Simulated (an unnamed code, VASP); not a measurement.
# MoSeS in two plane-wave programs, part 3 of 3

Wanted: the spread between two codes on one cell, functional and k mesh. The cell is taken from a series of runs on this material, whose earlier steps may have relaxed, scaled, displaced or heated it; both programs get it as it stands.

VASP 6.6.1 and the unnamed code.

So far: The structure; the unnamed code: zone-centre phonons, PBEsol, pair 1; VASP: zone-centre phonons, PBEsol, pair 1; Side by side.

## (5) VASP: zone-centre phonons, PBEsol, pair 2

Level of this step: PBEsol, no spin polarisation; plane waves and PAW (Mo_sv, S, Se) (VASP).

Second derivatives magnify differences that forces hide, and they need a tight electronic threshold.

INCAR

```
SYSTEM = MoSeS
PREC = Accurate
ENCUT = 500
EDIFF = 1E-08
NELM = 120
ISMEAR = 0
SIGMA = 0.01
LREAL = .FALSE.
ALGO = Normal
GGA = PS
NBANDS = 19
LASPH = .TRUE.
LORBIT = 11
LWAVE = .FALSE.
LCHARG = .FALSE.
ISIF = 2
LDIPOL = .TRUE.
IDIPOL = 3
DIPOL = 0.5 0.5 0.328
LVHAR = .TRUE.
IBRION = 8
GGA_COMPAT = .FALSE.
EFERMI = MIDGAP
NELMDL = -8
KPAR = 2
```

POSCAR

```
MoSeS
1.0
    3.2031081881      0.0000000000      0.0000000000
   -1.6015540940      2.9126717150      0.0000000000
    0.0000000000      0.0000000000     30.4000000000
Mo S Se
1 1 1
Direct
    0.3351153700      0.6702307399      0.3297327555
    0.6656731824      0.3313463648      0.3789749700
    0.6658781144      0.3317562287      0.2748449062
```

KPOINTS

```
Automatic mesh
0
Gamma
12 12 1
0 0 0
```

PAW data sets: Mo_sv, S and Se (PBE family, release 64).

Launch:

```bash
mpirun -np 2 vasp_std
```

Numbers of over 12 decimals in the logs are rounded to 6 here.

The log of the run:

```text
[banner, memory and clock lines left out]
running    2 mpi-ranks, on    1 nodes
[...]
[... a notice as in an earlier step ...]

 LDA part: xc-table for (Slater+PW92), standard interpolation
 POSCAR, INCAR and KPOINTS ok, starting setup
[...]
entering main loop
       N       E                     dE             d eps       ncg     rms          rms(c)
DAV:   1     0.144052437546E+03    0.14405E+03   -0.12417E+04  2322   0.982E+02
DAV:   2    -0.103626078765E+02   -0.15442E+03   -0.15083E+03  2318   0.206E+02
DAV:   3    -0.236075422689E+02   -0.13245E+02   -0.13192E+02  2333   0.553E+01
DAV:   4    -0.237642138252E+02   -0.15667E+00   -0.15602E+00  2140   0.668E+00
[...]
DAV:  29    -0.224035193554E+02   -0.52615E-07    0.71642E-10  1262   0.472E-05    0.513E-05
DAV:  30    -0.224035193981E+02   -0.42626E-07    0.64741E-10  1189   0.533E-05    0.937E-06
DAV:  31    -0.224035194046E+02   -0.65024E-08    0.83666E-10  1159   0.285E-05
   1 F= -.22403519E+02 E0= -.22403519E+02  d E =0.000000E+00
[...]
RMM:  10    -0.705055331693E-01    0.27332E-07   -0.31974E-09  3060   0.618E-05    0.142E-05
RMM:  11    -0.705055173650E-01    0.15804E-07    0.20420E-09  3043   0.348E-05    0.429E-06
RMM:  12    -0.705055218541E-01   -0.44891E-08    0.48375E-10  2950   0.242E-05    0.198E-06
 first order change of Fermi-energy  -0.73373E-01
 force on displaced ion       3 direction 2 :  -0.000  -8.175  -0.641
 Linear response progress:
  Degree of freedom:   9/  9
       N       E                     dE             d eps       ncg     rms          rms(c)
RMM:   1    -0.158627626724E+00   -0.15863E+00   -0.10392E-01  4237   0.182E+00
RMM:   2    -0.125601705653E+00    0.33026E-01   -0.19162E-02  2786   0.637E-01    0.311E-01
RMM:   3    -0.121449924043E+00    0.41518E-02   -0.17696E-02  2815   0.398E-01    0.224E-01
RMM:   4    -0.120035798208E+00    0.14141E-02   -0.95975E-04  2551   0.139E-01    0.145E-01
[...]
RMM:  25    -0.120559541135E+00   -0.21702E-07    0.76377E-09  2879   0.202E-05    0.186E-07
RMM:  26    -0.120559552667E+00   -0.11531E-07   -0.87474E-10  2838   0.201E-05    0.143E-07
RMM:  27    -0.120559556959E+00   -0.42928E-08   -0.26216E-09  2840   0.200E-05    0.600E-08
 first order change of Fermi-energy  -0.79669E+00
 force on displaced ion       3 direction 3 :  -0.000  -0.641  -8.865
 Linear response finished
```

Hardware: 2 MPI ranks of Intel Xeon 6975P-C (Granite Rapids), shared host.

OUTCAR, selected parts (step 5):

```text
  Total       -0.6986833     -3.1570788      0.0668692     -0.0000000      0.0051459      0.0000000
  in kB       -3.9468828    -17.8344316      0.3777459     -0.0000000      0.0290696      0.0000000
  external PRESSURE =      -7.1345228 kB  Pullay stress =       0.0000000 kB

 POSITION                                       TOTAL-FORCE (eV/Angst)
 -----------------------------------------------------------------------------------
      0.00000      1.95216     10.02388         0.000000      0.002026      0.038967
      1.60155      0.96510     11.52084         0.000000      0.000557      0.005349
      1.60155      0.96630      8.35529        -0.000000     -0.002583     -0.044316
 -----------------------------------------------------------------------------------
    total drift:                               -0.000000      0.000178     -0.000409

[... 1 part as in an earlier step ...]

[... 1 further part left out ...]
```

## (6) the unnamed code: zone-centre phonons, PBEsol, pair 2

The same cell, functional and mesh now go to the unnamed code, which takes its cutoff from its data sets.

The cell is taken from a series of runs on this material, whose earlier steps may have relaxed, scaled, displaced or heated it; both programs get it as it stands.

input.yaml

```yaml
crystal:
  lattice:
    - [3.2031081881, 0.0, 0.0]
    - [-1.601554094, 2.912671715, 0.0]
    - [0.0, 0.0, 30.4]
  atoms:
    - { symbol: Mo, position: [0.33511537, 0.6702307399, 0.3297327555] }
    - { symbol: S, position: [0.6656731824, 0.3313463648, 0.37897497] }
    - { symbol: Se, position: [0.6658781144, 0.3317562287, 0.2748449062] }
  periodic: [true, true, false]
kpoints:
  mp_grid: { grid: [12, 12, 1] }
hamiltonian:
  xc: pbesol
  pseudopotentials: { kind: paw, paw: { folder: soft_1 }, xc_functional: pbe }
scf:
  occupations: { method: fixed }
output:
  eigenvalues: true
phonons:
  method: dfpt
```

Launch:

```bash
dft run input.yaml --threads 4 --pin off --max-ram 16384MiB --backend cpu --events-out ev --progress --plain --runs-dir out
```

The log of the run:

```text
[...]
Crystal: 3 atoms, lattice volume = 283.620 Å³
Basis set: ecut = 420 eV, 5637 PW (Γ), exchange–correlation on 48×48×432 points (8 copies of the dense FFT grid, shifted against one another)
Bands: 22, of which v1, the nominal top of the filled ones, is band 18 counted from 1 (17 counted from 0)
Symmetry: 2 space group operations
k-points: 43 of 144 (time reversal used)
[...]
k-point 2: bands = [... 14 lower, -7.9146, -7.2214, -6.8802, -5.9502, -3.6939, -3.2342, -2.8559, -2.3133]
  k-point 42: bands = [... 14 lower, -8.9096, -8.4744, -7.1937, -6.3501, -3.7399, -3.0453, -2.8119, -1.3963]
[...]
ASR residual: 1.912e-4 → 0.000e0 eV/Å²; symmetrization residual: 1.309e-5 eV/Å²
  ASR residual per site (eV/Å²): 1.91e-4 1.21e-4 1.06e-4
  Γ frequencies (cm⁻¹): 0.00 0.00 0.00 199.81 205.34 288.65 337.25 348.66 431.24
[...]
[key lines of the parts left out:]
SCF converged after 16 iterations
Free energy (F): -11209.004289 eV
Fermi energy:    -5.584917 eV
```

Elapsed: 99 s, on 4 threads of Arm Neoverse V1, shared host; peak memory 1.3 GiB.

## (7) Side by side

What differs besides the data sets and the points named for the pairs above, as far as they apply: the data sets hold 36 valence electrons in the unnamed code (on its PAW soft_1 files) and 26 in VASP. Total energies have different zeros and are not compared.

The two programs side by side:

```tsv
quantity	unnamed code	VASP	difference
frequency 1 of the sorted lists (cm⁻¹)	0.0	-172.4	+172.4
```

That frequency is where the two lists differ most. Here are all the zone-centre modes by rising frequency (cm⁻¹; imaginary ones negative). Three are rigid translations and should lie at zero:

```tsv
program	modes
unnamed code	0.0, 0.0, 0.0, 199.8, 205.3, 288.6, 337.2, 348.7, 431.2
VASP	-172.4, -0.1, -0.1, 200.7, 205.7, 308.5, 339.1, 348.5, 460.2
```

Not compared: the zone-centre modes one by one (VASP has an acoustic mode far from zero). Where the cell holds vacuum, a pressure given here is an average over it and none of the material.

## (8) What came out

| Property | Result |
| --- | --- |
| difference in frequency 1 of the sorted lists (zone-centre phonons, PBEsol, pair 1) | 172 cm⁻¹ |
| difference in frequency 1 of the sorted lists (zone-centre phonons, PBEsol, pair 2) | 172 cm⁻¹ |

The difference in frequency 1 of the sorted lists is 172 cm⁻¹ (zone-centre phonons, PBEsol, pair 1). The data sets hold unlike numbers of valence electrons (36 in the unnamed code and 26 in VASP), so part of the differences may come from the potentials. What causes the difference of the zone-centre phonons, PBEsol, pair 1 pair stays open here. What causes the difference of the zone-centre phonons, PBEsol, pair 2 pair stays open here. Such differences can come from data sets, numerical settings and the points named under the comparisons, not from the functional's error against experiment.

## Rerun: the dipole correction in a response run

Step 3, named below, is in an earlier part.

The input of VASP's phonon run in step 5 combines linear response (IBRION = 8) with the dipole correction (LDIPOL). VASP doesn't warn of that, but in this version the combination can spoil the modes that move atoms along the normal. The modes show it: a free slab can be moved in any direction at no cost, so three of them must be zero, yet only two lie within 10 cm⁻¹ of zero.

The rerun leaves the dipole correction out. Changes to INCAR:

```diff
-LDIPOL = .TRUE.
-IDIPOL = 3
-DIPOL = 0.5 0.5 0.328
-LVHAR = .TRUE.
-KPAR = 2
+KPAR = 8
```

KPAR shares the k points among the ranks. The runs side by side:

| run | LDIPOL |
| --- | --- |
| first run | on |
| rerun | off |
| finite displacements | on |

The modes in cm⁻¹, with imaginary ones negative and each column sorted, so that a row need not be the same vibration throughout:

| no. | first run | rerun | finite displacements | unnamed code, unchanged |
| --- | --- | --- | --- | --- |
| 1 | -172.4 | -0.1 | -0.1 | 0.0 |
| 2 | -0.1 | -0.1 | 0.0 | 0.0 |
| 3 | -0.1 | -0.1 | 0.0 | 0.0 |
| 4 | 200.7 | 200.3 | 200.2 | 199.8 |
| 5 | 205.7 | 205.7 | 205.7 | 205.3 |
| 6 | 308.5 | 289.7 | 289.7 | 288.6 |
| 7 | 339.1 | 337.2 | 337.2 | 337.2 |
| 8 | 348.5 | 348.6 | 348.5 | 348.7 |
| 9 | 460.2 | 431.3 | 431.3 | 431.2 |

Finite displacements (IBRION = 6) are an independent check, and do work with the dipole correction. Row by row, the rerun and that check differ by at most 0.1 cm⁻¹. The first run was on 2 MPI ranks of Intel Xeon 6975P-C (Granite Rapids), shared host. The new runs used another build of VASP 6.6.1, on 8 MPI ranks of AMD EPYC (Zen 3) in a virtual machine, shared host.

Other runs of this study shared this setting, and were rerun too (modes are numbered from the lowest):

| run | quantity | first | rerun |
| --- | --- | --- | --- |
| PBEsol phonon run, first cell vector 3.363 Å (step 3) | mode 1 (cm⁻¹) | -172.3 | -0.1 |
|  | mode 6 (cm⁻¹) | 309.1 | 289.9 |

Row by row, the first run and the rerun differ most at no. 1 (-172.4 against -0.1 cm⁻¹), no. 6 (308.5 against 289.7 cm⁻¹) and no. 9 (460.2 against 431.3 cm⁻¹). Row by row, the rerun and the unnamed code differ by at most 1.1 cm⁻¹. These values supersede the first ones. Other numbers and conclusions above still rest on the first settings, and may be off too.

[Lines on the potential files, build, host, timing and source positions are cut from VASP's logs without a mark.]

[Logs are printed without paths, hosts, clocks, repeated set-up lines and the standing remarks that a program may print on its own settings, such as how far it seeks lower states.]

[Hosts, paths, dates, database ids (printed as entryN), source tags and the programs' standing remarks are cut or masked in the printed files.]

[VASP runs that did not converge can be left out without a line of their own.]
